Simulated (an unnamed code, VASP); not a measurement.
# Cross-check of SnCl2 between VASP and the unnamed code

One calculation is typed for both programs; each brings its own data sets. How far apart do they land? The cell is taken from a series of runs on this material, whose earlier steps may have relaxed, scaled, displaced or heated it; both programs get it as it stands.

Method: plane waves, with VASP 6.6.1 beside it; LDA, in the unnamed code.

### 1. Set-up

The cell holds 3 atoms: 1 Sn and 2 Cl. Its edges and angles: a = 4.136 Å, b = 4.136 Å, c = 29.200 Å, α = 90.0°, β = 90.0°, γ = 120.0°. Vacuum lies along c.

### 2. The unnamed code: zone-centre phonons, LDA

The unnamed code runs on its default PAW (the set named soft_2) files.

Second derivatives magnify differences that forces hide, and they need a tight electronic threshold.

File input.yaml:

```yaml
crystal:
  lattice:
    - [4.1359134386, 0.0, 0.0]
    - [-2.0679567193, 3.5818061056, 0.0]
    - [0.0, 0.0, 29.2]
  atoms:
    - { symbol: Sn, position: [0.0, 0.0, 0.3424657534] }
    - { symbol: Cl, position: [0.3333333333, 0.6666666667, 0.3934220524] }
    - { symbol: Cl, position: [0.6666666667, 0.3333333333, 0.2915094544] }
  periodic: [true, true, false]
kpoints:
  mp_grid: { grid: [6, 6, 1] }
hamiltonian:
  xc: lda
scf:
  occupations: { method: fixed }
output:
  eigenvalues: true
phonons:
  method: dfpt
  dielectric: true
```

The run is started by

```bash
dft run input.yaml --threads 2 --pin off --max-ram 5120MiB --backend cpu --events-out ev --progress --plain --runs-dir out
```

Numbers of over 12 decimals in the logs are rounded to 6 here.

Output:

```text
Warning: phonons.dielectric: true without phonons.rigid_motions: the static dielectric tensor ε⁰ will be withheld (ε∞, Z* and the rows of modes are given); for a crystal or a slab, whose only rigid motions are the translations, set phonons.rigid_motions: translations
Warning: crystal.symmetry: narrowed to the stabiliser of the run's FFT grids — unitary ops 12 → 6. A phonons.method: dfpt run fills in the rows of the dynamical matrix that it does not solve by its symmetry operations, which is exact only for operations that map its FFT grids onto themselves: filled in by any other, the frequencies could depend on the order in which like atoms are typed, or, by more than the grids' own error, on where the crystal sits among the grids' points. Excluded: 6 operations. The run can therefore solve more perturbations, solve them on more k-points, or both, and cost more. [rest of the remark cut]
Engine: dft, aarch64-unknown-linux-gnu
Pseudopotentials: kind: paw
Pseudopotential: Sn, paw, valence charge 14, recommended cutoff 420 eV (normal), Sn.paw
Pseudopotential: Cl, paw, valence charge 7, recommended cutoff 420 eV (normal), Cl.paw
Functional definition: SPW92
  exchange = slater_x
  correlation = pw_c
Crystal: 3 atoms, lattice volume = 432.570 Å³
Basis set: ecut = 420 eV, 8305 PW (Γ), exchange–correlation on 60×60×400 points (8 copies of the dense FFT grid, shifted against one another)
Bands: 18, of which v1, the nominal top of the filled ones, is band 14 counted from 1 (13 counted from 0)
Symmetry: 12 space group operations
k-points: 13 of 36 (irreducible under 2 space group operations, time reversal used)
Non-local potential: Sn, projectors of the file, l = 0: 2, l = 1: 2, l = 2: 2, l = 3: 2
Non-local potential: Cl, projectors of the file, l = 0: 2, l = 1: 2, l = 2: 2
PAW form: soft (Blöchl's): semilocal exchange-correlation on the pseudo side does not see the compensation charge
PAW frozen core: Sn, regenerated for the run's functional, and the local potential with it (the file was generated under x = pbe(κ = 0.804, μ = 0.219515), c = pbe(β = 0.066725))
PAW frozen core: Cl, regenerated for the run's functional, and the local potential with it (the file was generated under x = pbe(κ = 0.804, μ = 0.219515), c = pbe(β = 0.066725))
PAW one-centre angular grid: Sn, 590 points (default); XC on 64 Gauss nodes
PAW one-centre angular grid: Cl, 110 points (default); XC on 64 Gauss nodes
Initial density: superposition of atomic densities (neutral atoms: chi_scale 0, normalization atom), corrected by the library's trained network
Initial wavefunctions: pseudopotential atomic-orbital guess
Functional: x = slater, c = lda
SCF iter   1: F=—  HF=-7970.285800 eV  |F-HF|=—  |Δ(HF+E_count)|=         —  Δρ=2.81e-3  dr2=4.44e-2  ethr=1.77e-3  ⟨swp⟩=6.5  Hψ=1311  notcnv=0  defer=21
preconditioner: auto → none  [insulator: Δε(μ)=2.010 eV  Ē_g=10.214 eV  n_scr=16 (ndim 8)  ℏωp=7.6 eV  f_vac=0.779  ε∞_Penn≈1.5]
SCF iter   2: F=—  HF=-7970.273347 eV  |F-HF|=—  |Δ(HF+E_count)|=   1.25e-2  Δρ=1.41e-3  dr2=8.53e-3  ethr=1.59e-4  ⟨swp⟩=3.9  Hψ=570  notcnv=0  defer=25
SCF iter   3: F=—  HF=-7970.270994 eV  |F-HF|=—  |Δ(HF+E_count)|=   2.35e-3  Δρ=5.82e-4  dr2=1.01e-3  ethr=3.05e-5  ⟨swp⟩=3.5  Hψ=457  notcnv=0  defer=25
SCF iter   4: F=—  HF=-7970.270790 eV  |F-HF|=—  |Δ(HF+E_count)|=   2.04e-4  Δρ=1.87e-4  dr2=1.11e-4  ethr=3.60e-6  ⟨swp⟩=2.8  Hψ=421  notcnv=0  defer=25
SCF iter   5: F=—  HF=-7970.270779 eV  |F-HF|=—  |Δ(HF+E_count)|=   1.16e-5  Δρ=4.33e-5  dr2=3.76e-6  ethr=3.96e-7  ⟨swp⟩=2.8  Hψ=464  notcnv=0  defer=25
SCF iter   6: F=—  HF=-7970.270787 eV  |F-HF|=—  |Δ(HF+E_count)|=   8.10e-6  Δρ=9.68e-6  dr2=2.95e-7  ethr=1.34e-8  ⟨swp⟩=2.4  Hψ=459  notcnv=0  defer=24
SCF iter   7: F=—  HF=-7970.270768 eV  |F-HF|=—  |Δ(HF+E_count)|=   1.93e-5  Δρ=3.61e-6  dr2=4.80e-8  ethr=1.05e-9  ⟨swp⟩=2.3  Hψ=442  notcnv=0  defer=23
SCF iter   8: F=—  HF=-7970.270768 eV  |F-HF|=—  |Δ(HF+E_count)|=   7.32e-8  Δρ=4.87e-7  dr2=1.08e-9  ethr=1.72e-10  ⟨swp⟩=2.1  Hψ=431  notcnv=0  defer=23
SCF iter   9: F=-7970.270768 eV  HF=-7970.270768 eV  |F-HF|=1.13e-10  |Δ(HF+E_count)|=   1.09e-9  Δρ=7.18e-8  dr2=1.63e-11  ethr=1.00e-12  ⟨swp⟩=24.8  Hψ=2599  notcnv=0
SCF 1 converged in 9 iterations: F = -7970.270768 eV  dr2 = 1.63e-11
  greatest PAW one-centre occupation: 0.994 electrons in one spin orbital (limit 2), on the Sn atom at site 0 (counted from 0), in its partial waves of l = 2
DFPT response loops at Γ: preconditioner auto → none (the input reference at scf.mixing.eps_inf says where Resta's filter doesn't serve); β = 0.50; Broyden in place of MSR1
── the response to a field inside a basis, on 6×6×1 k-points: an SCF that follows is theirs, and a resumed run solves both again ──
Bands: 15, of which v1, the nominal top of the filled ones, is band 14 counted from 1 (13 counted from 0)
k-points: 12 of 36 (irreducible under 2 space group operations, time reversal used)
Initial density: handed on by an earlier stage of this run
Initial wavefunctions: pseudopotential atomic-orbital guess (no wavefunctions were taken with the density)
Eigensolver: Dense (12 Hₖ)
SCF iter   1: F=—  HF=-7970.267767 eV  |F-HF|=—  |Δ(HF+E_count)|=         —  Δρ=4.62e-5  dr2=1.83e-6  ethr=1.00e-1
preconditioner: auto → none  [insulator: Δε(μ)=2.346 eV  Ē_g=8.747 eV  n_scr=16 (ndim 8)  ℏωp=7.6 eV  f_vac=0.779  ε∞_Penn≈1.7]
SCF iter   2: F=—  HF=-7970.267768 eV  |F-HF|=—  |Δ(HF+E_count)|=   5.02e-7  Δρ=2.30e-5  dr2=4.44e-7  ethr=6.54e-9
SCF iter   3: F=-7970.267768 eV  HF=-7970.267768 eV  |F-HF|=3.54e-9  |Δ(HF+E_count)|=   1.97e-7  Δρ=8.11e-7  dr2=4.61e-9  ethr=1.59e-9
SCF 1 converged in 3 iterations: F = -7970.267768 eV  dr2 = 4.61e-9
DFPT response loops at Γ: mixed as the last ones told, above
SCF converged after 9 iterations
Free energy (F): -7970.270768 eV
Harris-Foulkes:  -7970.270768 eV  (|F-HF|=1.13e-10)
Internal energy: -7970.270768 eV  (E = F + TS)
E sigma→0 (E₀):  -7970.270768 eV
Fermi energy:    -6.710955 eV
--- Per-component energies (eV) ---
  E_band       = -490.687775
  E_kinetic    = 506.872328
  E_local      = -30041.847598  (includes V_loc(G=0)·N_el)
  E_nonlocal   = 31.634869
  E_hartree    = 14847.682262
  E_xc         = -591.186956
  E_vxc        = -341.329296  (∫ρ·V_xc dr)
  E_paw        = -5239.113119  (= ΣΔE_a)
  E_vpaw       = -341.382731  (= ΣTr[D̂ρ^β])
  E_aug_tail   = 0.000201  (compensation charges beyond the density's cutoff)
  E_ewald      = 12514.881363
  E_core_change = 0.805882  (= ΣΔE_core)
  E_smearing   = -0.000000  (= −TS)
  E_closure    = 0.000000  (closes the sum)
  Σ components = -7970.270768   (vs F -7970.270768, Δ=0.00e0)
--- Band table (eV; the first three rows and the last of 13) ---
  k-point 0: bands = [... 10 lower, -8.9253, -8.9253, -8.7812, -7.5434, -4.6121, -2.7189, -2.7189, -0.5107]
  k-point 1: bands = [... 10 lower, -9.1990, -8.8164, -8.7624, -7.1328, -3.9933, -2.9588, -2.4611, -0.1673]
  k-point 2: bands = [... 10 lower, -9.4947, -8.8272, -8.7602, -7.0366, -3.6534, -2.1877, -2.0651, -0.0295]
  k-point 12: bands = [... 10 lower, -9.6647, -8.9532, -8.7282, -6.8852, -3.0778, -2.2524, -1.8873, 0.1813]
--- Phonons (Γ-DFPT): 6 representative perturbations + reference, on 13 of 36 k-points (Σ response iterations 28) ---
  ASR residual: 2.621e-4 → 0.000e0 eV/Å²; symmetrization residual: 3.075e-5 eV/Å²
  The last average, over the group as it would stand without the narrowing to the FFT grids, took up to 1.651e-5 eV/Å² of the zone centre's force constants
  ASR residual per site (eV/Å²): 2.62e-4 3.04e-5 3.06e-5
  Γ frequencies (cm⁻¹): 0.00 0.00 0.00 70.82 70.82 152.99 152.99 176.88 211.88
  ε∞ (high-frequency dielectric tensor):
        1.799312    -0.000000     0.000000
       -0.000000     1.799312    -0.000000
        0.000000    -0.000000     1.142369
  α∞ (the layer's polarisability for a field applied outside it; Å, Gaussian; ε∞ is over the cell's 29.200 Å):
        1.857331    -0.000000     0.000000
       -0.000000     1.857331    -0.000000
        0.000000    -0.000000     0.330818
  ε⁰ (static dielectric tensor): not given — the deck does not say what the cell's rigid motions are, and on a molecule in a box or a wire the rigid rotations would enter the sum over the modes at Γ. For a crystal or a slab, whose only rigid motions are the translations, set phonons.rigid_motions: translations.
  Born effective charges Z* (e; rows j = field, columns β = displacement):
    site 0:
         4.20606   -0.00000    0.00000
        -0.00000    4.20606    0.00000
         0.00000   -0.00000    0.48522
    site 1:
        -2.10303    0.00000   -0.00000
         0.00000   -2.10303   -0.00000
        -0.00000    0.00000   -0.24261
    site 2:
        -2.10303    0.00000   -0.00000
         0.00000   -2.10303   -0.00000
        -0.00000    0.00000   -0.24261
  Z* charge neutrality: 2.265e-3 e pre-enforcement
  solved inside a basis spanned on kpoints, on 6×6×1 k-points, its susceptibility summed on 10×10×1: ε∞ is read to err by 3.2e-3, Z* by 1.7e-2 e (field_mesh: kpoints solves on kpoints); Z* is corrected for what the basis lacks
  optical modes at Γ without the LO–TO term, one row a degenerate level:
      ω (cm⁻¹)  modes    IR ((D/Å)²/amu)
         70.82      2            18.3895
        152.99      2             0.0000
        176.88      1             0.0000
        211.88      1             0.1224
```

The job ended after 95 s (2 threads of Arm Neoverse V1, shared host; peak memory 1.1 GiB).

[end of part 1 of 3]

[Lines on the potential files, build, host, timing and source positions are cut from VASP's logs without a mark.]

[Logs are printed without paths, hosts, clocks, repeated set-up lines and the standing remarks that a program may print on its own settings, such as how far it seeks lower states.]

[Hosts, paths, dates, database ids (printed as entryN), source tags and the programs' standing remarks are cut or masked in the printed files.]

[VASP runs that did not converge can be left out without a line of their own.]
